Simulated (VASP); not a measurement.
MgCd5O6:

```
CELL_PARAMETERS angstrom
3.32879 0.00000 0.00000
0.00000 3.32879 0.00000
0.00000 0.00000 14.10653
ATOMIC_POSITIONS crystal
Mg 0.50000 0.50000 0.50000
Cd 0.00000 0.00000 0.66034
Cd 0.50000 0.50000 0.82769
Cd 0.00000 0.00000 0.00000
Cd 0.50000 0.50000 0.17231
Cd 0.00000 0.00000 0.33966
O 0.00000 0.00000 0.82924
O 0.50000 0.50000 0.00000
O 0.00000 0.00000 0.17076
O 0.50000 0.50000 0.34748
O 0.00000 0.00000 0.50000
O 0.50000 0.50000 0.65252
```

Base run:

* Program: VASP 6.6.1
* Functional: PBE
* Potentials or basis: VASP PAW PBE potentials, release 64 (Mg_sv, Cd_sv_GW, O)
* Cutoff: 750 eV
* k mesh: 6 × 6 × 2
* Occupations: gaussian, width 0.1 eV
* Spin: no spin polarisation

Its results: band gap on the k mesh zero (bands 73 and 74 overlap by 0.36 eV); pressure -0.3 GPa; largest force 0.018 eV/Å.

**Question.** The run is repeated on the same cell with these changes: cutoff from 750 eV to 600 eV; occupations from gaussian, width 0.1 eV to gaussian, width 0.2 eV. What comes out?

**Answer.** Band gap on the k mesh zero (bands 73 and 74 overlap by 0.36 eV); pressure -0.7 GPa; largest force 0.022 eV/Å.

Caveats: semilocal functionals underestimate gaps, so a narrow gap can read as zero; the cutoff is under 1.25 times the usual one of these potentials, so pressure, stress and relaxed cells hold a basis-set (Pulay) error (at least some runs).

Refining the calculation:

There is a fault in the input of one of the VASP runs behind these results (MgCd5O6, PBE, 6×6×2 mesh, Mg_sv Cd_sv_GW). ENCUT = 600 eV leaves little margin over the default cutoff (ENMAX) of the Mg_sv potential. An incomplete basis shows most in the stress, where it acts as a false pressure (Pulay stress), and so also in a relaxed cell. The usual choice for stresses is about 1.3 times the largest ENMAX.

The run was repeated with this line in the INCAR, all else as before:

```
ENCUT = 650
```

|  | first run | second run |
| --- | --- | --- |
| pressure (GPa) | -0.68 | -0.30 |
| largest force on an atom (eV/Å) | 0.022 | 0.021 |

With the change the pressure rises by 0.38 GPa. As far as this setting goes, the second run's values are the better ones. The other settings and the input cell are as before, and weren't tested.

Both runs used VASP 6.6.1, the later one in a build with local bug fixes that don't change this comparison. The second took 8.2 min on one core of an Intel Xeon 6975P-C, on a shared host.

The runs were launched with:

```sh
cat potpaw_PBE.64/Mg_sv/POTCAR potpaw_PBE.64/Cd_sv_GW/POTCAR potpaw_PBE.64/O/POTCAR > POTCAR
mpirun -np 1 vasp_std > vasp.out
```
